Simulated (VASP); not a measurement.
Write the native input for VASP 6.6.1 that does the following.

* Task: single point
* Functional: PBE
* Potentials or basis: VASP PAW PBE potentials, release 64 (Lu, Al, N)
* Cutoff: 520 eV
* k mesh: 6 × 6 × 2
* Occupations: gaussian, width 0.05 eV
* Spin: no spin polarisation
* Further INCAR settings: PREC = Normal; LREAL = Auto; ALGO = Fast; EDIFF = 1e-05; NBANDS = 37

The structure of LuAl3N4 lies in POSCAR:

```
LuAl3N4
1.0
    3.2043730000      0.0000000000      0.0000000000
   -1.6021870000      2.7750680000      0.0000000000
    0.0000000000      0.0000000000     10.5074800000
Lu Al N
1 3 4
Direct
    0.0000000000      0.0000000000      0.9022120000
    0.3333330000      0.6666670000      0.6542430000
    0.3333330000      0.6666670000      0.1782460000
    0.6666670000      0.3333330000      0.4165580000
    0.3333330000      0.6666670000      0.4759380000
    0.3333330000      0.6666670000      0.0004350000
    0.6666670000      0.3333330000      0.2379690000
    0.6666670000      0.3333330000      0.7208830000
```

The cell was built by a generator and needn't be a form met in nature.

These files were run (other wordings do the same):

INCAR

```
PREC = Normal ; ENCUT = 520
EDIFF = 1E-5 ; ISMEAR = 0
SIGMA = 0.05 ; LREAL = Auto
LASPH = T ; NELM = 80
ALGO = Fast ; ISIF = 2
LWAVE = F ; LCHARG = F
GGA = PE ; NBANDS = 37
```

KPOINTS

```
regular mesh
0
Gamma
  6 6 2
```

Potentials or basis: VASP PAW PBE potentials, release 64 (Lu, Al, N).

The run is started by

```console
$ cat potpaw_PBE.64/Lu/POTCAR potpaw_PBE.64/Al/POTCAR potpaw_PBE.64/N/POTCAR > POTCAR
$ mpirun -np 1 vasp_std > vasp.out
```

It gave:

```json
{"Pressure": "-0.4 GPa", "Largest force": "0.014 eV/Å", "Band gap on the k mesh": "2.83 eV, direct"}
```

Caveat: spin-orbit coupling is left out, which moves the levels of the heavy elements.

Wall time 2.2 min on 1 thread of AMD EPYC 7R43 64-Core Processor (Zen 3), on a shared host, peak memory 0.14 GiB.

A second look at the settings:

The output of the VASP run above holds a warning:

```
You have a (more or less) 'small supercell' and for smaller cells
it is recommended to use the reciprocal-space projection scheme!
The real-space optimization is not efficient for small cells and it
is also less accurate ...
Therefore, set LREAL=.FALSE. in the INCAR file.
```

LREAL = Auto evaluates the projectors on a real-space grid. That approximation is meant to save time in large cells, and LREAL = .FALSE. avoids its error.

So the calculation was run again with this line in the INCAR, and nothing else changed:

```
LREAL = .FALSE.
```

The warning no longer appears.

|  | first run | second run |
| --- | --- | --- |
| gap on the k mesh (eV) | 2.83 | 2.83 |
| largest force on an atom (eV/Å) | 0.014 | 0.009 |

Here the changes are small in absolute terms, which could only be known by checking.

Both runs used VASP 6.6.1, the later one in a build with local bug fixes. The second took 52 s on one core of an Intel Xeon 6975P-C, on a shared host.
